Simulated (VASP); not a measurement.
# Gd (Gadolinium): a set of VASP runs, part 2 of 3

Several runs on Gd (Gadolinium), each with its own level, job or cell. Left out of this account: 3 further runs (bands with HSE06 + SOC and self-consistent run: it ended without a result to show; orbitals: starting orbitals for a run that is left out). The start is a cell from a database of measured crystal structures.

VASP 6.6.1, plane waves and PAW; the level of theory is named at each step.

So far. Step 2 (Reference run): The pressure is 0.06 GPa and the largest force 0.000 eV/Å.

### 3. A semilocal run for the hybrid's start

This step: PBE, spin-polarised from an antiferromagnetic start; plane waves and PAW (Gd) (VASP 6.6.1).

A hybrid converges badly from random orbitals, so a cheap semilocal run writes a WAVECAR on the same mesh first.

Contents of INCAR:

```
SYSTEM = Gd
PREC = Accurate
ENCUT = 450
EDIFF = 1E-05
NELM = 100
ISMEAR = 1
SIGMA = 0.2
LREAL = .FALSE.
ALGO = Normal
GGA = PE
ISPIN = 2
MAGMOM = 7 -7
LMAXMIX = 6
LORBIT = 11
LWAVE = .TRUE.
LCHARG = .FALSE.
```

Contents of POSCAR:

```
Gd
1.0
    3.6483470000     -0.0820610000      0.0414190000
   -1.8952410000      3.1779830000     -0.0434760000
    0.0658720000     -0.0418080000      5.7889010000
Gd
2
Direct
    0.6666666667      0.3333333333      0.7500000000
    0.3333333333      0.6666666667      0.2500000000
```

Contents of KPOINTS:

```
Automatic mesh
0
Gamma
5 5 3
0 0 0
```

Potentials, in the order of the species: Gd (PBE family, release 64).

Launch:

```sh
$ mpirun -np 1 vasp_std
```

Some long numbers in the logs are rounded to 6 decimals here.

The log of the run:

```text
[... set-up lines as in an earlier step ...]
 entering main loop
       N       E                     dE             d eps       ncg     rms          rms(c)
DAV:   1     0.252426712310E+03    0.25243E+03   -0.11558E+04  4432   0.696E+03
DAV:   2     0.389519927786E+02   -0.21347E+03   -0.20946E+03  5340   0.498E+02
DAV:   3    -0.759182359369E+01   -0.46544E+02   -0.46121E+02  5996   0.263E+02
DAV:   4    -0.166523310951E+02   -0.90605E+01   -0.88537E+01  6654   0.998E+01
DAV:   5    -0.185666688641E+02   -0.19143E+01   -0.18930E+01  6556   0.403E+01    0.534E+01
DAV:   6    -0.281372841512E+02   -0.95706E+01   -0.56807E+01  5436   0.255E+02    0.111E+02
DAV:   7    -0.227384556301E+02    0.53988E+01   -0.48917E+01  5696   0.932E+01    0.557E+01
DAV:   8    -0.245381990015E+02   -0.17997E+01   -0.16193E+01  5078   0.695E+01    0.822E+01
DAV:   9    -0.466956112776E+02   -0.22157E+02   -0.10183E+02  6338   0.104E+02    0.280E+02
DAV:  10    -0.412482753490E+02    0.54473E+01   -0.73696E+00  6162   0.224E+01    0.165E+02
DAV:  11    -0.440175228565E+02   -0.27692E+01   -0.15459E+00  6598   0.252E+01    0.154E+02
DAV:  12    -0.232950395451E+02    0.20722E+02   -0.23957E+01  5852   0.752E+01    0.943E+01
DAV:  13    -0.223400327213E+02    0.95501E+00   -0.20184E+01  6656   0.363E+01    0.760E+01
DAV:  14    -0.232197483178E+02   -0.87972E+00   -0.58333E+00  6618   0.254E+01    0.550E+01
DAV:  15    -0.231352496804E+02    0.84499E-01   -0.19507E+00  6488   0.178E+01    0.468E+01
DAV:  16    -0.231012154093E+02    0.34034E-01   -0.14380E+00  6688   0.140E+01    0.385E+01
DAV:  17    -0.233314431863E+02   -0.23023E+00   -0.13671E+00  6610   0.173E+01    0.222E+01
DAV:  18    -0.233589219275E+02   -0.27479E-01   -0.41272E-01  6648   0.124E+01    0.128E+01
DAV:  19    -0.233257568680E+02    0.33165E-01   -0.48641E-01  6384   0.132E+01    0.140E+01
DAV:  20    -0.233571263733E+02   -0.31370E-01   -0.32462E-01  6016   0.944E+00    0.905E+00
DAV:  21    -0.233702338872E+02   -0.13108E-01   -0.15579E-01  6640   0.633E+00    0.478E+00
DAV:  22    -0.233763447144E+02   -0.61108E-02   -0.10179E-01  6192   0.867E+00    0.618E+00
DAV:  23    -0.233828864473E+02   -0.65417E-02   -0.41721E-02  6662   0.459E+00    0.717E+00
DAV:  24    -0.233864230758E+02   -0.35366E-02   -0.16210E-02  6672   0.332E+00    0.472E+00
DAV:  25    -0.233896240588E+02   -0.32010E-02   -0.81980E-03  6660   0.234E+00    0.336E+00
DAV:  26    -0.233868514499E+02    0.27726E-02   -0.47053E-03  6106   0.280E+00    0.289E+00
DAV:  27    -0.233821634511E+02    0.46880E-02   -0.10760E-02  5580   0.404E+00    0.300E+00
DAV:  28    -0.233809193452E+02    0.12441E-02   -0.49876E-03  6666   0.216E+00    0.337E+00
DAV:  29    -0.233810843655E+02   -0.16502E-03   -0.13519E-03  6606   0.529E-01    0.337E+00
DAV:  30    -0.233810224808E+02    0.61885E-04   -0.32191E-04  6688   0.746E-01    0.338E+00
DAV:  31    -0.233807726334E+02    0.24985E-03   -0.37475E-04  5734   0.839E-01    0.342E+00
DAV:  32    -0.233805118646E+02    0.26077E-03   -0.79837E-04  5968   0.114E+00    0.355E+00
DAV:  33    -0.233805308368E+02   -0.18972E-04   -0.84902E-04  6220   0.143E+00    0.398E+00
DAV:  34    -0.233805159458E+02    0.14891E-04   -0.35784E-04  6560   0.386E-01    0.410E+00
DAV:  35    -0.233804977128E+02    0.18233E-04   -0.11686E-04  4144   0.331E-01    0.430E+00
DAV:  36    -0.233805012811E+02   -0.35683E-05   -0.10611E-04  4320   0.466E-01    0.460E+00
DAV:  37    -0.233805133050E+02   -0.12024E-04   -0.71761E-05  4314   0.263E-01    0.484E+00
DAV:  38    -0.233805354568E+02   -0.22152E-04   -0.33689E-05  3424   0.177E-01    0.497E+00
DAV:  39    -0.233805339630E+02    0.14938E-05   -0.93602E-06  3084   0.209E-01
   1 F= -.23380534E+02 E0= -.23382149E+02  d E =0.484485E-02  mag=     0.0000
 writing wavefunctions
```

The job ended after 5.3 min (1 MPI rank of Intel Xeon Platinum 8375C at 2.90GHz (Ice Lake), shared host; peak memory 0.25 GiB).

From OUTCAR (step 3):

```text
  LATTYP: Found a triclinic cell.
 ALAT       =     3.7004600469
 B/A-ratio  =     0.9614547487
 C/A-ratio  =     1.5645153988
 COS(alpha) =     0.0012555477
 COS(beta)  =     0.0237769591
 COS(gamma) =     0.4949507862

 Subroutine GETGRP returns: Found  2 space group operations
 (whereof  2 operations were pure point group operations)

The static configuration has the point symmetry S_2 .

 Found     38 irreducible k-points:

   k-points           NKPTS =     38   k-points in BZ     NKDIM =     38   number of bands    NBANDS=     22

   ENCUT  =  450.0 eV  33.07 Ry    5.75 a.u.   6.31  6.40 10.01*2*pi/ulx,y,z

   NELECT =      36.0000    total number of electrons

 E-fermi :   2.9142

 spin component 1
 k-point     1 :       0.0000    0.0000    0.0000
  band No.  band energies     occupation
    ...
     13      -1.7087      1.00000
     14      -1.6981      1.00000
     15      -1.6947      1.00000
     16      -1.6833      1.00000
     17       1.0275      1.00000
     18       3.4463     -0.00055
     19       3.4796     -0.00024
     20       3.5533     -0.00003
     21       3.5861     -0.00001
     22       3.5965     -0.00001

 k-point     2 :       0.2000   -0.0000   -0.0000
  band No.  band energies     occupation
    ...
     13      -1.7196      1.00000
     14      -1.7063      1.00000
     15      -1.6964      1.00000
     16      -0.7779      1.00000
     17       1.8425      1.00000
     18       3.2394     -0.02186
     19       3.3149     -0.00790
     20       3.5263     -0.00007
     21       3.5354     -0.00005
     22       3.5880     -0.00001

 k-point     3 :       0.4000   -0.0000   -0.0000
  band No.  band energies     occupation
    ...
     14      -1.6930      1.00000
     15      -1.6760      1.00000
     16       0.9137      1.00000
     17       1.9058      1.00000
     18       2.1779      1.00000
     19       3.2557     -0.01822
     20       3.5289     -0.00006
     21       3.5888     -0.00001
     22       3.6320     -0.00000

 k-point     4 :       0.0000    0.2000    0.0000
  band No.  band energies     occupation
    ...
     13      -1.7189      1.00000
     14      -1.7046      1.00000
     15      -1.6948      1.00000
     16      -0.8050      1.00000
     17       1.8146      1.00000
     18       3.2288     -0.02432
     19       3.2864     -0.01220
     20       3.5171     -0.00009
     21       3.5253     -0.00007
     22       3.5989     -0.00001

  Total       -1.0423180     -0.9130792     -1.1780905      0.4002758      0.1375992     -0.2211865
  in kB      -25.2237275    -22.0961947    -28.5093758      9.6865322      3.3298510     -5.3526342
  external PRESSURE =     -25.2764327 kB  Pullay stress =       0.0000000 kB

  energy-cutoff  :      450.00
  volume of cell :       66.21
      direct lattice vectors                 reciprocal lattice vectors
     3.648347000 -0.082061000  0.041419000     0.277845417  0.165670676 -0.001965118
    -1.895241000  3.177983000 -0.043476000     0.007149001  0.318958815  0.002222203
     0.065872000 -0.041808000  5.788901000    -0.001934265  0.001210098  0.172775110

 POSITION                                       TOTAL-FORCE (eV/Angst)
 -----------------------------------------------------------------------------------
      1.84989      0.97326      4.35480        -0.024003      0.000096      0.005915
     -0.03091      2.08085      1.43205         0.024003     -0.000096     -0.005915
 -----------------------------------------------------------------------------------
    total drift:                                0.000000     -0.000000     -0.000000

  FREE ENERGIE OF THE ION-ELECTRON SYSTEM (eV)
  ---------------------------------------------------
  free  energy   TOTEN  =       -23.3805339630 eV

  energy  without entropy=      -23.3853788148  energy(sigma->0) =      -23.38214891

 total charge
# of ion       s       p       d       f       tot
--------------------------------------------------
    1        2.073   5.559   0.579   6.993  15.205
    2        2.073   5.559   0.579   6.993  15.205
--------------------------------------------------
tot          4.146  11.119   1.159  13.986  30.410

 magnetization (x)
# of ion       s       p       d       f       tot
--------------------------------------------------
    1        0.008  -0.069   0.210   6.803   6.953
    2       -0.008   0.069  -0.210  -6.803  -6.953
--------------------------------------------------
tot          0.000   0.000   0.000   0.000   0.000

[... 1 part as in an earlier step ...]

[... 11 further parts left out ...]
```

Numbers from this step:

- bands: 22
- irreducible k-points: 38
- symmetry operations: 2
- free energy (TOTEN): -23.38 eV
- energy at zero smearing: -23.38 eV
- Fermi energy: 2.914 eV
- pressure: -2.528 GPa

Spin moment in the PAW sphere by atom:

```csv
atom,spin moment in the PAW sphere (μB)
Gd1,6.95
Gd2,-6.95
```

The run ends at a pressure of -2.53 GPa, with forces up to 0.025 eV/Å.

### 4. Full relaxation (AM05 + D4), changed input

This step: AM05 with D4, spin-polarised from an antiferromagnetic start; plane waves and PAW (Gd) (VASP 6.6.1).

The start need not lie at this functional's minimum. ISIF = 3 frees volume, shape and positions, and EDIFFG sets the threshold on forces and stress at which the search stops. AM05 is built from the electron gas and the surface model, and does well on lattice constants. A dispersion term adds the long-range attraction that semilocal functionals lack. D4 lets the coefficients depend on atomic charges too. Some settings are moved from the usual, to see what they do.

Contents of INCAR:

```
SYSTEM = Gd
PREC = High
ENCUT = 450
EDIFF = 1E-06
NELM = 100
ISMEAR = -1
SIGMA = 0.05
LREAL = .FALSE.
ALGO = Normal
GGA = AM
IVDW = 13
ISPIN = 2
MAGMOM = 7 -7
LMAXMIX = 6
LORBIT = 11
LWAVE = .FALSE.
LCHARG = .FALSE.
IBRION = 2
NSW = 60
ISIF = 3
EDIFFG = -0.01
```

Contents of POSCAR:

```
Gd
1.0
    3.6360000000      0.0000000000      0.0000000000
   -1.8180000000      3.1488683682      0.0000000000
    0.0000000000      0.0000000000      5.7826000000
Gd
2
Direct
    0.6666666667      0.3333333333      0.7500000000
    0.3333333333      0.6666666667      0.2500000000
```

Contents of KPOINTS:

```
Automatic mesh
0
Gamma
7 7 4
0 0 0
```

Launch:

```sh
$ mpirun -np 1 vasp_std
```

The log of the run:

```text
[banner, memory and clock lines left out]
running    1 mpi-ranks, on    1 nodes
[...]
|                                                                             |
|               ----> ADVICE to this user running VASP <----                  |
|                                                                             |
|     You enforced a specific xc type in the INCAR file but a different       |
|     [... a line on the potential file left out ...]
|     I HOPE YOU KNOW WHAT YOU ARE DOING!                                     |
|                                                                             |

 LDA part: xc-table for (Slater+PW92), standard interpolation
 POSCAR, INCAR and KPOINTS ok, starting setup
[...]
entering main loop
       N       E                     dE             d eps       ncg     rms          rms(c)
DAV:   1     0.256638541772E+03    0.25664E+03   -0.11503E+04  2720   0.694E+03
DAV:   2     0.403556978045E+02   -0.21628E+03   -0.21228E+03  3346   0.503E+02
DAV:   3    -0.751170705766E+01   -0.47867E+02   -0.47510E+02  3792   0.273E+02
DAV:   4    -0.168229097079E+02   -0.93112E+01   -0.90593E+01  4200   0.102E+02
DAV:   5    -0.188462594165E+02   -0.20233E+01   -0.20052E+01  4184   0.413E+01    0.543E+01
DAV:   6    -0.530518875945E+09   -0.53052E+09   -0.49499E+09  3268   0.132E+08    0.205E+04
DAV:   7    -0.129277813582E+10   -0.76226E+09   -0.17634E+09  4136   0.265E+08    0.222E+04
DAV:   8    -0.215867580925E+10   -0.86590E+09   -0.12072E+09  3920   0.123E+08BRMIX: very serious problems
 the old and the new charge density differ
 old charge density:    35.99999 new   35.99957
    0.216E+04
DAV:   9    -0.267283687271E+10   -0.51416E+09   -0.29245E+09  3664   0.134E+08    0.215E+04
 WARNING: Sub-Space-Matrix is not hermitian in DAV           17
  9.719916113440145E-003
 WARNING: Sub-Space-Matrix is not hermitian in DAV           25
  9.717589850421340E-003
 WARNING: Sub-Space-Matrix is not hermitian in DAV           33
  9.715775045247635E-003
DAV:  10    -0.337682838852E+10   -0.70399E+09   -0.72930E+09  4010   0.151E+08BRMIX: very serious problems
 the old and the new charge density differ
 old charge density:    35.99949 new   36.00063
    0.212E+04
DAV:  11    -0.282280151673E+10    0.55403E+09   -0.46110E+09  3984   0.277E+08BRMIX: very serious problems
 the old and the new charge density differ
 old charge density:    36.00063 new   35.99667
    0.151E+04
DAV:  12    -0.140629042833E+10    0.14165E+10   -0.43481E+09  3934   0.140E+08BRMIX: very serious problems
 the old and the new charge density differ
 old charge density:    35.99667 new   35.99977
    0.945E+03
DAV:  13    -0.161709349029E+10   -0.21080E+09   -0.10844E+10  4164   0.242E+08    0.369E+03
[...]
the old and the new charge density differ
 old charge density:    35.99979 new   36.00258
    0.275E+04
 WARNING: Sub-Space-Matrix is not hermitian in DAV           14
 -4.318648373772591E-004
DAV:  46    -0.806569057099E+10    0.17014E+10   -0.27230E+10  4072   0.549E+08BRMIX: very serious problems
 the old and the new charge density differ
 old charge density:    36.00258 new   35.99998
    0.273E+04
 WARNING: Sub-Space-Matrix is not hermitian in DAV           17
 -0.193216
 WARNING: Sub-Space-Matrix is not hermitian in DAV           25
 -0.192832
 WARNING: Sub-Space-Matrix is not hermitian in DAV           33
 -0.192881
DAV:  47    -0.760760771478E+10    0.45808E+09   -0.17277E+10  3608   0.568E+08    0.272E+04
 WARNING: Sub-Space-Matrix is not hermitian in DAV            9
  9.682138783140511E-003
 WARNING: Sub-Space-Matrix is not hermitian in DAV            9
  0.753618
 WARNING: Sub-Space-Matrix is not hermitian in DAV           17
  0.800115
 WARNING: Sub-Space-Matrix is not hermitian in DAV           25
  0.798966
 WARNING: Sub-Space-Matrix is not hermitian in DAV           33
  0.797676
DAV:  48    -0.880846045899E+10   -0.12009E+10   -0.37168E+10  3616   0.363E+08BRMIX: very serious problems
 the old and the new charge density differ
 old charge density:    35.99996 new   35.99738
    0.260E+04
 WARNING: Sub-Space-Matrix is not hermitian in DAV           11
  2.645054012414817E-003
DAV:  49    -0.133447123748E+11   -0.45363E+10   -0.77055E+10  3780   0.648E+08BRMIX: very serious problems
 the old and the new charge density differ
 old charge density:    35.99738 new   35.99837
    0.262E+04
 WARNING: Sub-Space-Matrix is not hermitian in DAV            9
  0.205583
DAV:  50    -0.670324273495E+10    0.66415E+10   -0.21209E+10  3908   0.556E+08BRMIX: very serious problems
 the old and the new charge density differ
 old charge density:    35.99837 new   35.99958
    0.245E+04
DAV:  51    -0.206032205972E+10    0.46429E+10   -0.10313E+10  4142   0.390E+08BRMIX: very serious problems
 the old and the new charge density differ
 old charge density:    35.99958 new   36.00005
    0.929E+03
DAV:  52    -0.228047185007E+10   -0.22015E+09   -0.12919E+10  4224   0.942E+08    0.124E+04
DAV:  53    -0.440519847295E+10   -0.21247E+10   -0.28967E+10  4224   0.598E+08    0.106E+04
DAV:  54    -0.503726702048E+10   -0.63207E+09   -0.23517E+10  4224   0.791E+08    0.184E+04
DAV:  55    -0.343698653210E+10    0.16003E+10   -0.97872E+09  4200   0.513E+08    0.346E+04
|                                                                             |
|     EEEEEEE  RRRRRR   RRRRRR   OOOOOOO  RRRRRR      ###     ###     ###     |
|     E        R     R  R     R  O     O  R     R     ###     ###     ###     |
|     E        R     R  R     R  O     O  R     R     ###     ###     ###     |
|     EEEEE    RRRRRR   RRRRRR   O     O  RRRRRR       #       #       #      |
|     E        R   R    R   R    O     O  R   R                               |
|     E        R    R   R    R   O     O  R    R      ###     ###     ###     |
|     EEEEEEE  R     R  R     R  OOOOOOO  R     R     ###     ###     ###     |
|                                                                             |
|     EDDAV: Call to ZHEGV failed. Returncode = 7 1 8                         |
|                                                                             |
|       ---->  I REFUSE TO CONTINUE WITH THIS SICK JOB ... BYE!!! <----       |
|                                                                             |

1
```

Wall time 4 min (1 MPI rank).

The run ended with an error.

VASP's message: “EDDAV: Call to ZHEGV failed. Returncode = 7 1 8”. No number of this run is used.

Settings moved from the usual: PREC = High.

PREC = High changes the FFT grids.

### Mending the failed run

The cell relaxation in step 4 stopped with an error:

```text
|     EDDAV: Call to ZHEGV failed. Returncode = 7 1 8                         |
```

The new tries, beside the failed run:

| run | outcome | wall time |
| --- | --- | --- |
| first run | stopped with an error | 4 min |
| the same settings | stopped with an error | 51 s |
| a shorter trial step for the ions | stopped with an error | 55 s |
| gentler mixing of the density, a shorter trial step for the ions and more electronic steps | converged after 9 ionic steps | 4.7 min |

The first run was on 1 MPI rank of Intel Xeon Platinum 8375C at 2.90GHz (Ice Lake), shared host. The new runs used another build of VASP 6.6.1, on 4 MPI ranks of AMD EPYC (Zen 3) in a virtual machine, shared host. The input that worked differs from the first in these lines:

```diff
-NELM = 100
+NELM = 400
+KPAR = 4
+AMIN = 0.01
+AMIX = 0.1
+BMIX = 1
+AMIX_MAG = 0.4
+BMIX_MAG = 1
+POTIM = 0.1
```

KPAR shares the k points among the ranks. Started by `mpirun -np 4 vasp_std`, it ends with:

```text
DAV:  10    -0.235155816686E+02    0.60418E-05   -0.33106E-05  3586   0.278E-01    0.517E-02
DAV:  11    -0.235155834774E+02   -0.18088E-05   -0.16304E-05  3532   0.309E-02    0.406E-02
DAV:  12    -0.235155830215E+02    0.45593E-06   -0.16016E-06  1890   0.542E-02
   9 F= -.23883248E+02 E0= -.23870791E+02  d E =-.419694E-04  mag=     0.0000
 curvature:   9.41 expect dE= 0.251E-04 dE for cont linesearch  0.146E-05
 trial: gam=-0.16918 g(F)=  0.575E-48 g(S)=  0.267E-05 ort = 0.142E-05 (trialstep = 0.451E+01)
 search vector abs. value=  0.256E-05
 reached required accuracy - stopping structural energy minimisation
```

Among its results: energy -23.8708 eV; no gap; volume 30.411 Å³/atom; lattice constant a 3.524 Å; lattice constant c 5.655 Å. The atoms that started with a large moment end with +6.92 and -6.92 μB. A cycle that is hard to converge can have several self-consistent states close together, and this doesn't show that it found the lowest.

(Part 2 of 3 ends here.)

[Lines on the potential files, build, host, timing and source positions are cut from VASP's logs without a mark.]

[Logs are printed without paths, hosts, clocks, repeated set-up lines and the standing remarks that a program may print on its own settings, such as how far it seeks lower states.]

[Hosts, paths, dates, database ids (printed as entryN), source tags and the programs' standing remarks are cut or masked in the printed files.]

[In band tables of VASP the shares of atoms and orbitals are scaled to a sum of 1 inside the atoms' spheres.]
